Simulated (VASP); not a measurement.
# CdTe (F-43m) in VASP: a series of runs

CdTe is run at these levels: r2SCAN; tasks: dielectric tensor.

All numbers are computed with VASP 6.6.1; they aren't measurements. Logs are shortened: lines on timing, memory, paths and dates and some standing lists are left out, and cuts for length are marked.

## 1. The cell of the first run

Symmetry: F-43m, No. 216, cubic system. The conventional cell has a = 6.757 Å, b = 6.757 Å, c = 6.757 Å, α = 90.00°, β = 90.00°, γ = 90.00°. Within 3.9 Å of Cd (site symmetry -43m) lie 4 Te at 2.93 Å. Te (site symmetry -43m) has 4 Cd at 2.93 Å within 3.9 Å.

## 2. Dielectric tensor, r2SCAN (strain +3.0%)

File INCAR:

```
SYSTEM = CdTe
PREC     = Accurate       ! precision mode
ENCUT    = 520            ! plane-wave cutoff, eV
EDIFF    = 1E-8           ! SCF threshold, eV
ISMEAR   = 0              ! smearing method
SIGMA    = 0.01           ! smearing width, eV
LREAL    = .FALSE.        ! projectors in reciprocal space
LASPH    = .TRUE.         ! aspherical terms in the spheres
NELM     = 60             ! most SCF steps
ALGO     = Normal         ! electronic algorithm
ISIF     = 2              ! what is computed and relaxed
LWAVE    = .FALSE.        ! write WAVECAR
LCHARG   = .FALSE.        ! write CHGCAR
METAGGA  = R2SCAN         ! meta-GGA
LMIXTAU  = .TRUE.       
LCALCEPS = .TRUE.
```

File KPOINTS:

```
Automatic mesh
0
G
  6 6 6
  0 0 0
```

File POSCAR:

```
CdTe
1.0
    0.0000000000      3.3783537697      3.3783537697
    3.3783537697      0.0000000000      3.3783537697
    3.3783537697      3.3783537697      0.0000000000
Cd Te
1 1
Direct
    0.0000000000      0.0000000000      0.0000000000
    0.2500000000      0.2500000000      0.2500000000
```

Potentials or basis: VASP PAW PBE potentials, release 64 (Cd, Te).

The run is started by

```bash
> cat potpaw_PBE.64/Cd/POTCAR potpaw_PBE.64/Te/POTCAR > POTCAR
> mpirun -np 1 vasp_std > vasp.out
```

OUTCAR:

```text
SYSTEM = CdTe
   PREC = Accurate
   ENCUT = 520
   EDIFF = 1E-8
   ISMEAR = 0
   LREAL = .FALSE.
   LASPH = .TRUE.
   NELM = 60
   ISIF = 2
   METAGGA = R2SCAN

 ion  position               nearest neighbor table
   1  0.000  0.000  0.000-   2 2.93   2 2.93   2 2.93   2 2.93
   2  0.250  0.250  0.250-   1 2.93   1 2.93   1 2.93   1 2.93

  LATTYP: Found a face centered cubic cell.
 ALAT       =     6.7567075394

  Lattice vectors:

 A1 = (   0.0000000000,   3.3783537697,   3.3783537697)
 A2 = (   3.3783537697,   0.0000000000,   3.3783537697)
 A3 = (   3.3783537697,   3.3783537697,   0.0000000000)

Analysis of symmetry for initial positions (statically):
=====================================================================
 Subroutine PRICEL returns:
 Original cell was already a primitive cell.

 Routine SETGRP: Setting up the symmetry group for a
 face centered cubic supercell.

 Subroutine GETGRP returns: Found 24 space group operations
 (whereof 24 operations were pure point group operations)
 out of a pool of 48 trial point group operations.

The static configuration has the point symmetry T_d .

Analysis of symmetry for dynamics (positions and initial velocities):
=====================================================================
 Subroutine PRICEL returns:
 Original cell was already a primitive cell.

 Routine SETGRP: Setting up the symmetry group for a
 face centered cubic supercell.

 Subroutine GETGRP returns: Found 24 space group operations
 (whereof 24 operations were pure point group operations)
 out of a pool of 48 trial point group operations.

The dynamic configuration has the point symmetry T_d .

 Subroutine INISYM returns: Found 24 space group operations
 (whereof 24 operations are pure point group operations),
 and found     1 'primitive' translations

----------------------------------------------------------------------------------------

                                     Primitive cell

  volume of cell :      77.1162

  direct lattice vectors                    reciprocal lattice vectors
     0.000000000  3.378353770  3.378353770    -0.148001078  0.148001078  0.148001078
     3.378353770  0.000000000  3.378353770     0.148001078 -0.148001078  0.148001078
     3.378353770  3.378353770  0.000000000     0.148001078  0.148001078 -0.148001078

  length of vectors
     4.777713720  4.777713720  4.777713720     0.256345387  0.256345387  0.256345387

[... 126 lines left out ...]

 k-point     1 :       0.0000    0.0000    0.0000
  band No.  band energies     occupation
      1      -9.8163      2.00000
      2      -7.1755      2.00000
      3      -7.1748      2.00000
      4      -7.1740      2.00000
      5      -6.9790      2.00000
      6      -6.9790      2.00000
      7       1.0462      2.00000
      8       1.0470      2.00000
      9       1.0475      2.00000
     10   10000.0000      0.00000
     11   10000.0000      0.00000
     12   10000.0000      0.00000
     13   10000.0000      0.00000
[... 354 lines left out ...]
  band No.  band energies     occupation
      1      -9.5917      2.00000
      2      -7.1277      2.00000
      3      -7.1210      2.00000
      4      -7.0059      2.00000
      5      -6.9694      2.00000
      6      -6.8950      2.00000
      7      -1.7163      2.00000
      8       0.1488      2.00000
      9       0.2401      2.00000
     10   10000.0000      0.00000
     11   10000.0000      0.00000
     12   10000.0000      0.00000
     13   10000.0000      0.00000

 [... further k-points ...]

------------------------ aborting loop because EDIFF is reached ----------------------------------------

            Ionic dipole moment: p[ion]=(    10.13506    10.13506    10.13506 ) |e| Angst

 Total electronic dipole moment: p[elc]=(     0.03044     0.03044     0.05861 ) |e| Angst

 MACROSCOPIC STATIC DIELECTRIC TENSOR (including local field effects)
 ------------------------------------------------------
           7.616875    -0.000000     0.000000
          -0.000000     7.616875     0.000000
          -0.000000    -0.000000     7.616875
 ------------------------------------------------------

 PIEZOELECTRIC TENSOR (including local field effects) (e Angst)
          XX          YY          ZZ          XY          YZ          ZX
  --------------------------------------------------------------------------------
  x    -0.00000    -0.00000    -0.00000    -0.00000    -3.05964    -0.00000
  y    -0.00000     0.00000    -0.00000    -0.00000     0.00000    -3.05964
  z     0.00000     0.00000    -0.00000    -3.05964     0.00000     0.00000

 PIEZOELECTRIC TENSOR (including local field effects) (C/m^2)
          XX          YY          ZZ          XY          YZ          ZX
  --------------------------------------------------------------------------------
  x    -0.00000    -0.00000    -0.00000    -0.00000    -0.63567    -0.00000
  y    -0.00000     0.00000    -0.00000    -0.00000     0.00000    -0.63567
  z     0.00000     0.00000    -0.00000    -0.63567     0.00000     0.00000

 BORN EFFECTIVE CHARGES (including local field effects) (in |e|, cummulative output)
 ---------------------------------------------------------------------------------
 ion    1
    1     2.40127     0.00000     0.00000
    2     0.00000     2.40127     0.00000
    3    -0.00000    -0.00000     2.40127
 ion    2
    1    -2.40127     0.00000     0.00000
    2    -0.00000    -2.40127    -0.00000
    3     0.00000     0.00000    -2.40127

  FORCE on cell =-STRESS in cart. coord.  units (eV):
  Direction    XX          YY          ZZ          XY          YZ          ZX
  --------------------------------------------------------------------------------------
  -------------------------------------------------------------------------------------
  Total       -1.3763627     -1.3763627     -1.3763627      0.0000000      0.0000000     -0.0000000
  in kB      -28.5955269    -28.5955269    -28.5955269      0.0000000      0.0000000     -0.0000000
  external PRESSURE =     -28.5955269 kB  Pullay stress =       0.0000000 kB

 VOLUME and BASIS-vectors are now :
 -----------------------------------------------------------------------------
  energy-cutoff  :      520.00
  volume of cell :       77.12
      direct lattice vectors                 reciprocal lattice vectors
     0.000000000  3.378353770  3.378353770    -0.148001078  0.148001078  0.148001078
     3.378353770  0.000000000  3.378353770     0.148001078 -0.148001078  0.148001078
     3.378353770  3.378353770  0.000000000     0.148001078  0.148001078 -0.148001078

 POSITION                                       TOTAL-FORCE (eV/Angst)
 -----------------------------------------------------------------------------------
      0.00000      0.00000      0.00000         0.000000     -0.000000      0.000000
      1.68918      1.68918      1.68918        -0.000000      0.000000     -0.000000
 -----------------------------------------------------------------------------------
    total drift:                               -0.000002     -0.000002     -0.000002

  FREE ENERGIE OF THE ION-ELECTRON SYSTEM (eV)
  ---------------------------------------------------
  free  energy   TOTEN  =       -46.5798948497 eV

  energy  without entropy=      -46.5798948497  energy(sigma->0) =      -46.57989485
```

Wall time 46 min (1 thread of Intel Xeon Platinum 8559C (Emerald Rapids), shared host); peak memory 0.46 GiB.

Results:

```yaml
Band_gap_on_the_k_mesh: 0.87 eV
Electronic_dielectric_tensor_diagonal: 7.62
Born_charges_mean_of_the_diagonal: Cd +2.40; Te -2.40 e
```

Electronic dielectric tensor:
```
7.62 0.00 0.00
0.00 7.62 0.00
0.00 0.00 7.62
```

Born effective charge tensors (e):
atom 1, Cd
```
2.40 0.00 0.00
0.00 2.40 0.00
0.00 0.00 2.40
```
atom 2, Te
```
-2.40  0.00  0.00
 0.00 -2.40  0.00
 0.00  0.00 -2.40
```

Dipole moments of the cell (e·Å, modulo the quantum; the electronic one includes what the last applied field induces): ionic 10.135, 10.135, 10.135; electronic 0.030, 0.030, 0.059

Caveat: the cell differs from its parent crystal (strain +3.0%); the PAW data sets were made with another functional, which shifts forces and pressure a little; spin-orbit coupling is left out, which moves the levels of the heavy elements.

## 3. Dielectric tensor, r2SCAN (strain +4.0%)

File INCAR:

```
  ALGO = Normal
  EDIFF = 1E-8
  ENCUT = 520
  ISIF = 2
  ISMEAR = 0
  LASPH = T
  LCALCEPS = T
  LCHARG = F
  LMIXTAU = T
  LREAL = F
  LWAVE = F
  METAGGA = R2SCAN
  NELM = 60
  PREC = Accurate
  SIGMA = 0.01
```

File KPOINTS:

```
k-points
0
Gamma
  6 6 6
```

File POSCAR:

```
CdTe
1.0
    0.0000000000      3.4111533208      3.4111533208
    3.4111533208      0.0000000000      3.4111533208
    3.4111533208      3.4111533208      0.0000000000
Cd Te
1 1
Direct
    0.0000000000      0.0000000000      0.0000000000
    0.2500000000      0.2500000000      0.2500000000
```

Potentials or basis: VASP PAW PBE potentials, release 64 (Cd, Te).

The run is started by

```bash
> cat potpaw_PBE.64/Cd/POTCAR potpaw_PBE.64/Te/POTCAR > POTCAR
> mpirun -np 1 vasp_std > vasp.out
```

OUTCAR:

```text
EDIFF = 1E-8
   ENCUT = 520
   ISIF = 2
   ISMEAR = 0
   LASPH = T
   LREAL = F
   METAGGA = R2SCAN
   NELM = 60
   PREC = Accurate

 ion  position               nearest neighbor table
   1  0.000  0.000  0.000-   2 2.95   2 2.95   2 2.95   2 2.95
   2  0.250  0.250  0.250-   1 2.95   1 2.95   1 2.95   1 2.95

  LATTYP: Found a face centered cubic cell.
 ALAT       =     6.8223066416

  Lattice vectors:

 A1 = (   0.0000000000,   3.4111533208,   3.4111533208)
 A2 = (   3.4111533208,   0.0000000000,   3.4111533208)
 A3 = (   3.4111533208,   3.4111533208,   0.0000000000)

Analysis of symmetry for initial positions (statically):
=====================================================================
 Subroutine PRICEL returns:
 Original cell was already a primitive cell.

 Routine SETGRP: Setting up the symmetry group for a
 face centered cubic supercell.

 Subroutine GETGRP returns: Found 24 space group operations
 (whereof 24 operations were pure point group operations)
 out of a pool of 48 trial point group operations.
[... 567 lines left out ...]

 PIEZOELECTRIC TENSOR (including local field effects) (C/m^2)
          XX          YY          ZZ          XY          YZ          ZX
  --------------------------------------------------------------------------------
  x    -0.00000     0.00000     0.00000     0.00000    -0.64886     0.00000
  y     0.00000     0.00000     0.00000     0.00000     0.00000    -0.64886
  z     0.00000     0.00000    -0.00000    -0.64886    -0.00000     0.00000

 BORN EFFECTIVE CHARGES (including local field effects) (in |e|, cummulative output)
 ---------------------------------------------------------------------------------
 ion    1
    1     2.45414     0.00000     0.00000
    2    -0.00000     2.45414     0.00000
    3    -0.00000    -0.00000     2.45414
 ion    2
    1    -2.45414     0.00000     0.00000
    2     0.00000    -2.45414    -0.00000
    3     0.00000    -0.00000    -2.45414

  FORCE on cell =-STRESS in cart. coord.  units (eV):
  Direction    XX          YY          ZZ          XY          YZ          ZX
  --------------------------------------------------------------------------------------
  -------------------------------------------------------------------------------------
  Total       -1.7656684     -1.7656684     -1.7656684     -0.0000000     -0.0000000     -0.0000000
  in kB      -35.6357584    -35.6357584    -35.6357584     -0.0000000     -0.0000000     -0.0000000
  external PRESSURE =     -35.6357584 kB  Pullay stress =       0.0000000 kB

 VOLUME and BASIS-vectors are now :
 -----------------------------------------------------------------------------
  energy-cutoff  :      520.00
  volume of cell :       79.38
      direct lattice vectors                 reciprocal lattice vectors
     0.000000000  3.411153321  3.411153321    -0.146577991  0.146577991  0.146577991
     3.411153321  0.000000000  3.411153321     0.146577991 -0.146577991  0.146577991
     3.411153321  3.411153321  0.000000000     0.146577991  0.146577991 -0.146577991

 POSITION                                       TOTAL-FORCE (eV/Angst)
 -----------------------------------------------------------------------------------
      0.00000      0.00000      0.00000         0.000000      0.000000      0.000000
      1.70558      1.70558      1.70558        -0.000000     -0.000000     -0.000000
 -----------------------------------------------------------------------------------
    total drift:                               -0.000003     -0.000003     -0.000003

  FREE ENERGIE OF THE ION-ELECTRON SYSTEM (eV)
  ---------------------------------------------------
  free  energy   TOTEN  =       -46.5344010992 eV

  energy  without entropy=      -46.5344010992  energy(sigma->0) =      -46.53440110
```

stdout:

```text
POSCAR found type information on POSCAR CdTe
 POSCAR found :  2 types and       2 ions
 scaLAPACK will be used
 -----------------------------------------------------------------------------
|                                                                             |
[... 109 lines left out ...]
|     all probability, you are too near to the onset of Zener tunneling.      |
|                                                                             |
|                                                                             |
|     Possible SOLUTIONS:                                                     |
|      ) Choose a smaller electric field.                                     |
|      ) Use a less dense grid of k-points.                                   |
|
```

Run time: 52 min. Hardware: 1 thread of Intel Xeon Platinum 8559C (Emerald Rapids), shared host; peak memory 0.47 GiB.

What came out:

```yaml
Band_gap_on_the_k_mesh: 0.78 eV
Electronic_dielectric_tensor_diagonal: 7.77
Born_charges_mean_of_the_diagonal: Cd +2.45; Te -2.45 e
```

Electronic dielectric tensor:
```
7.77 0.00 0.00
0.00 7.77 0.00
0.00 0.00 7.77
```

Born effective charge tensors (e):
atom 1, Cd
```
2.45 0.00 0.00
0.00 2.45 0.00
0.00 0.00 2.45
```
atom 2, Te
```
-2.45  0.00  0.00
 0.00 -2.45  0.00
 0.00  0.00 -2.45
```

Dipole moments of the cell (e·Å, modulo the quantum; the electronic one includes what the last applied field induces): ionic 10.233, 10.233, 10.233; electronic 0.033, 0.033, 0.062

Caveat: the cell differs from its parent crystal (strain +4.0%); the PAW data sets were made with another functional, which shifts forces and pressure a little; spin-orbit coupling is left out, which moves the levels of the heavy elements.

(Part 1 of 2 ends here.)

A second look at the settings:

There is a warning in the output of some of the VASP runs behind these results:

```
One or more components of EFIELD_PEAD are too large for comfort. In
all probability, you are too near to the onset of Zener tunneling.
Possible SOLUTIONS:
) Choose a smaller electric field.
) Use a less dense grid of k-points.
```

The finite field is too strong for this gap and k mesh. Near the onset of Zener tunnelling the polarised state is no longer stable, and the response needn't be linear. A weaker field also needs a tight EDIFF, as the signal shrinks with it.

The runs in the next table were repeated with the change shown and all else as before. The warning no longer appears. No other runs are compared here.

| run | change | quantity | first run | second run |
| --- | --- | --- | --- | --- |
| CdTe, r2SCAN, 6×6×6 mesh, input cell of 39.69 Å³ per atom | EFIELD_PEAD default → 0.002 0.002 0.002 | electronic dielectric constant, mean of the diagonal | 7.77 | 7.66 |
| CdTe, r2SCAN, 6×6×6 mesh, input cell of 38.56 Å³ per atom | EFIELD_PEAD default → 0.002 0.002 0.002 | electronic dielectric constant, mean of the diagonal | 7.62 | 7.52 |

The weaker fields' signals are nearer the noise of the electronic convergence, so the differences are a guide to the uncertainty rather than corrections.

All runs used VASP 6.6.1, the later ones in a build with local bug fixes that don't change this comparison. The second runs took 40 min to 41 min each on one core of an Intel Xeon, on a shared host.
